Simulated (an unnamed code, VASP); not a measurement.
**WSeS: VASP beside the unnamed code**

Aim: how closely do two programs agree when they are given the same cell, functional and k mesh? The cell is taken from a series of runs on this material, whose earlier steps may have relaxed, scaled, displaced or heated it; both programs get it as it stands.

Method: plane waves, with VASP 6.6.1 beside it; PBEsol, in the unnamed code.

### 1. The structure

The cell holds 3 atoms: 1 W, 1 S and 1 Se. Cell: a = 3.111 Å, b = 3.183 Å, c = 30.400 Å, α = 90.0°, β = 90.0°, γ = 119.3°. Vacuum lies along c.

### 2. The unnamed code: zone-centre phonons, PBEsol, pair 1

The unnamed code runs on its PAW soft_1 files.

Second derivatives magnify differences that forces hide, and they need a tight electronic threshold.

Contents of input.yaml:

```yaml
crystal:
  lattice:
    - [3.1107863319, 0.0, 0.0]
    - [-1.5553931659, 2.777340195, 0.0]
    - [0.0, 0.0, 30.4]
  atoms:
    - { symbol: W, position: [0.3346335294, 0.6692670587, 0.3297548779] }
    - { symbol: S, position: [0.6659029702, 0.3318059404, 0.3807832388] }
    - { symbol: Se, position: [0.6661301671, 0.3322603342, 0.2730145148] }
  periodic: [true, true, false]
kpoints:
  mp_grid: { grid: [12, 12, 1] }
hamiltonian:
  xc: pbesol
  pseudopotentials: { kind: paw, paw: { folder: soft_1 }, xc_functional: pbe }
scf:
  occupations: { method: fixed }
output:
  eigenvalues: true
phonons:
  method: dfpt
```

Started as:

```console
> dft run input.yaml --threads 4 --pin off --max-ram 16384MiB --backend cpu --events-out ev --progress --plain --runs-dir out
```

Numbers of over 12 decimals in the logs are rounded to 6 here.

What it wrote:

```text
zone centre: on kpoints.mp_grid the ground state, and the responses unless they are solved on pairs of k-points, stand on 43 of the mesh's 144 k-points, reduced under 2 symmetry operations, with k and −k counted as one. Each operation leaves every solved displacement unchanged or reverses it
Engine: dft, aarch64-unknown-linux-gnu
Pseudopotentials: kind: paw
Pseudopotential: W, paw, valence charge 14, recommended cutoff 420 eV (normal), soft_1/W.paw
Pseudopotential: S, paw, valence charge 6, recommended cutoff 420 eV (normal), soft_1/S.paw
Pseudopotential: Se, paw, valence charge 16, recommended cutoff 420 eV (normal), soft_1/Se.paw
Functional definition: PBEsol
  exchange = pbesol_x
  correlation = pbesol_c
Crystal: 3 atoms, lattice volume = 262.647 Å³
Basis set: ecut = 420 eV, 5117 PW (Γ), exchange–correlation on 48×48×432 points (8 copies of the dense FFT grid, shifted against one another)
Bands: 22, of which v1, the nominal top of the filled ones, is band 18 counted from 1 (17 counted from 0)
Symmetry: 2 space group operations
k-points: 43 of 144 (time reversal used)
Non-local potential: W, projectors of the file, l = 0: 3, l = 1: 2, l = 2: 2, l = 3: 1
Non-local potential: S, projectors of the file, l = 0: 2, l = 1: 2, l = 2: 1
Non-local potential: Se, projectors of the file, l = 0: 2, l = 1: 2, l = 2: 3, l = 3: 1
PAW form: soft (Blöchl's): semilocal exchange-correlation on the pseudo side does not see the compensation charge
PAW frozen core: W, regenerated for the run's functional, and the local potential with it (the file was generated under x = pbe(κ = 0.804, μ = 0.219515), c = pbe(β = 0.066725))
PAW frozen core: S, regenerated for the run's functional, and the local potential with it (the file was generated under x = pbe(κ = 0.804, μ = 0.219515), c = pbe(β = 0.066725))
PAW frozen core: Se, regenerated for the run's functional, and the local potential with it (the file was generated under x = pbe(κ = 0.804, μ = 0.219515), c = pbe(β = 0.066725))
PAW one-centre angular grid: W, 590 points (default); XC on 64 Gauss nodes
PAW one-centre angular grid: S, 110 points (default); XC on 64 Gauss nodes
PAW one-centre angular grid: Se, 590 points (default); XC on 64 Gauss nodes
Initial density: superposition of atomic densities (neutral atoms: chi_scale 0, normalization atom)
Initial wavefunctions: pseudopotential atomic-orbital guess
Functional: x = pbesol(κ = 0.804, μ = 0.123457), c = pbesol(β = 0.046)
SCF iter   1: F=—  HF=-16569.290339 eV  |F-HF|=—  |Δ(HF+E_count)|=         —  Δρ=1.81e-2  dr2=1.68e0  ethr=3.10e-3  ⟨swp⟩=7.4  Hψ=5580  notcnv=0  defer=70
preconditioner: auto → Resta (q_TF=auto, 1.959 Å⁻¹)  ε∞=2.2  [insulator: Δε(μ)=1.915 eV  Ē_g=8.948 eV  n_scr=18 (ndim 8)  ℏωp=9.7 eV  f_vac=0.761  ε∞_Penn≈2.2  vacuum switching on, ρ_ref=5.8e-3 e/Å³]
SCF iter   2: F=—  HF=-16569.001998 eV  |F-HF|=—  |Δ(HF+E_count)|=   2.88e-1  Δρ=1.07e-2  dr2=1.47e0  ethr=3.10e-3  ⟨swp⟩=4.6  Hψ=2204  notcnv=0  defer=83
SCF iter   3: F=—  HF=-16568.961894 eV  |F-HF|=—  |Δ(HF+E_count)|=   4.01e-2  Δρ=7.37e-3  dr2=1.25e0  ethr=3.10e-3  ⟨swp⟩=4.5  Hψ=1695  notcnv=0  defer=77
SCF iter   4: F=—  HF=-16568.841430 eV  |F-HF|=—  |Δ(HF+E_count)|=   1.20e-1  Δρ=2.47e-3  dr2=1.18e-2  ethr=3.10e-3  ⟨swp⟩=3.1  Hψ=1540  notcnv=0  defer=78
SCF iter   5: F=—  HF=-16568.851094 eV  |F-HF|=—  |Δ(HF+E_count)|=   9.66e-3  Δρ=1.24e-3  dr2=1.65e-2  ethr=3.27e-5  ⟨swp⟩=4.4  Hψ=2562  notcnv=0  defer=86
SCF iter   6: F=—  HF=-16568.848549 eV  |F-HF|=—  |Δ(HF+E_count)|=   2.54e-3  Δρ=4.59e-4  dr2=1.36e-3  ethr=3.27e-5  ⟨swp⟩=3.5  Hψ=1697  notcnv=0  defer=86
SCF iter   7: F=—  HF=-16568.848496 eV  |F-HF|=—  |Δ(HF+E_count)|=   5.30e-5  Δρ=3.13e-4  dr2=7.72e-4  ethr=3.78e-6  ⟨swp⟩=4.7  Hψ=2597  notcnv=0  defer=86
SCF iter   8: F=—  HF=-16568.848384 eV  |F-HF|=—  |Δ(HF+E_count)|=   1.12e-4  Δρ=1.11e-4  dr2=8.77e-5  ethr=2.14e-6  ⟨swp⟩=2.8  Hψ=1428  notcnv=0  defer=86
SCF iter   9: F=—  HF=-16568.848380 eV  |F-HF|=—  |Δ(HF+E_count)|=   3.97e-6  Δρ=2.36e-5  dr2=5.19e-6  ethr=2.44e-7  ⟨swp⟩=2.7  Hψ=1642  notcnv=0  defer=84
SCF iter  10: F=—  HF=-16568.848378 eV  |F-HF|=—  |Δ(HF+E_count)|=   1.94e-6  Δρ=7.84e-6  dr2=1.08e-7  ethr=1.44e-8  ⟨swp⟩=3.1  Hψ=1908  notcnv=0  defer=81
SCF iter  11: F=—  HF=-16568.848372 eV  |F-HF|=—  |Δ(HF+E_count)|=   5.80e-6  Δρ=2.45e-6  dr2=1.03e-7  ethr=3.01e-10  ⟨swp⟩=3.8  Hψ=2337  notcnv=0  defer=73
SCF iter  12: F=—  HF=-16568.848372 eV  |F-HF|=—  |Δ(HF+E_count)|=   1.90e-8  Δρ=1.81e-6  dr2=9.51e-9  ethr=2.87e-10  ⟨swp⟩=2.2  Hψ=1679  notcnv=0  defer=72
SCF iter  13: F=—  HF=-16568.848372 eV  |F-HF|=—  |Δ(HF+E_count)|=   3.51e-9  Δρ=4.06e-7  dr2=4.44e-9  ethr=2.64e-11  ⟨swp⟩=3.7  Hψ=2178  notcnv=0  defer=72
SCF iter  14: F=—  HF=-16568.848372 eV  |F-HF|=—  |Δ(HF+E_count)|=   1.11e-9  Δρ=1.34e-7  dr2=1.27e-10  ethr=1.23e-11  ⟨swp⟩=2.7  Hψ=1337  notcnv=0  defer=72
SCF iter  15: F=-16568.848372 eV  HF=-16568.848372 eV  |F-HF|=6.55e-11  |Δ(HF+E_count)|=  6.11e-10  Δρ=8.85e-8  dr2=5.93e-11  ethr=1.00e-12  ⟨swp⟩=21.0  Hψ=9685  notcnv=0
SCF 1 converged in 15 iterations: F = -16568.848372 eV  dr2 = 5.93e-11
  greatest PAW one-centre occupation: 1.000 electrons in one spin orbital (limit 2), on the Se atom at site 2 (counted from 0), in its partial waves of l = 2
DFPT response loops at Γ: preconditioner auto → none (the input reference at scf.mixing.eps_inf says where Resta's filter doesn't serve); β = 0.50; Broyden in place of MSR1
SCF converged after 15 iterations
Free energy (F): -16568.848372 eV
Harris-Foulkes:  -16568.848372 eV  (|F-HF|=6.55e-11)
Internal energy: -16568.848372 eV  (E = F + TS)
E sigma→0 (E₀):  -16568.848372 eV
Fermi energy:    -5.398811 eV
--- Per-component energies (eV) ---
  E_band       = -1142.680422
  E_kinetic    = 641.884861
  E_local      = -86123.510727  (includes V_loc(G=0)·N_el)
  E_nonlocal   = -340.650209
  E_hartree    = 42724.262451
  E_xc         = -440.026917
  E_vxc        = -406.049718  (∫ρ·V_xc dr)
  E_paw        = -11129.654992  (= ΣΔE_a)
  E_vpaw       = -362.878375  (= ΣTr[D̂ρ^β])
  E_aug_tail   = -0.000205  (compensation charges beyond the density's cutoff)
  E_ewald      = 38097.555106
  E_core_change = 1.292259  (= ΣΔE_core)
  E_smearing   = -0.000000  (= −TS)
  E_closure    = 0.000000  (closes the sum)
  Σ components = -16568.848372   (vs F -16568.848372, Δ=0.00e0)
--- Band table (eV; the first three rows and the last of 43) ---
  k-point 0: bands = [... 14 lower, -7.7937, -6.6185, -6.3380, -5.7399, -2.3567 (-2.3567°), -2.1418 (-2.1418°), -2.1405, -1.8028]
  k-point 1: bands = [... 14 lower, -7.7064, -6.6804, -6.4895, -5.7641, -2.6544, -2.4379, -2.0578, -1.8228]
  k-point 2: bands = [... 14 lower, -7.5554, -6.9103, -6.7393, -5.9684, -3.2980, -2.4575, -2.2874, -1.4467]
  k-point 42: bands = [... 14 lower, -9.0810, -8.6478, -7.3573, -6.0100, -3.1504, -2.1873, -1.6609, -0.3563]
  ° read free of the cell's end (the report's vacuum.weakly_bound_levels)
--- Phonons (Γ-DFPT): 9 representative perturbations + reference, on 43 of 144 k-points (Σ response iterations 36) ---
  k mesh reduced under 2 symmetry operations, with k and −k counted as one. Each operation leaves every solved displacement unchanged or reverses it
  ASR residual: 1.401e-4 → 0.000e0 eV/Å²; symmetrization residual: 5.404e-6 eV/Å²
  ASR residual per site (eV/Å²): 1.40e-4 7.18e-5 2.13e-5
  Γ frequencies (cm⁻¹): 0.00 0.00 0.00 202.07 205.33 282.18 332.09 338.56 424.87
  non-analytic LO–TO correction: not included (Born effective charges unavailable; polar crystals: no LO–TO splitting at Γ)
```

Wall time 86 s (4 threads of Arm Neoverse V1, shared host); peak memory 1.2 GiB.

(Continued in part 2 of 3.)

[Lines on the potential files, build, host, timing and source positions are cut from VASP's logs without a mark.]

[Logs are printed without paths, hosts, clocks, repeated set-up lines and the standing remarks that a program may print on its own settings, such as how far it seeks lower states.]

[Hosts, paths, dates, database ids (printed as entryN), source tags and the programs' standing remarks are cut or masked in the printed files.]

[VASP runs that did not converge can be left out without a line of their own.]
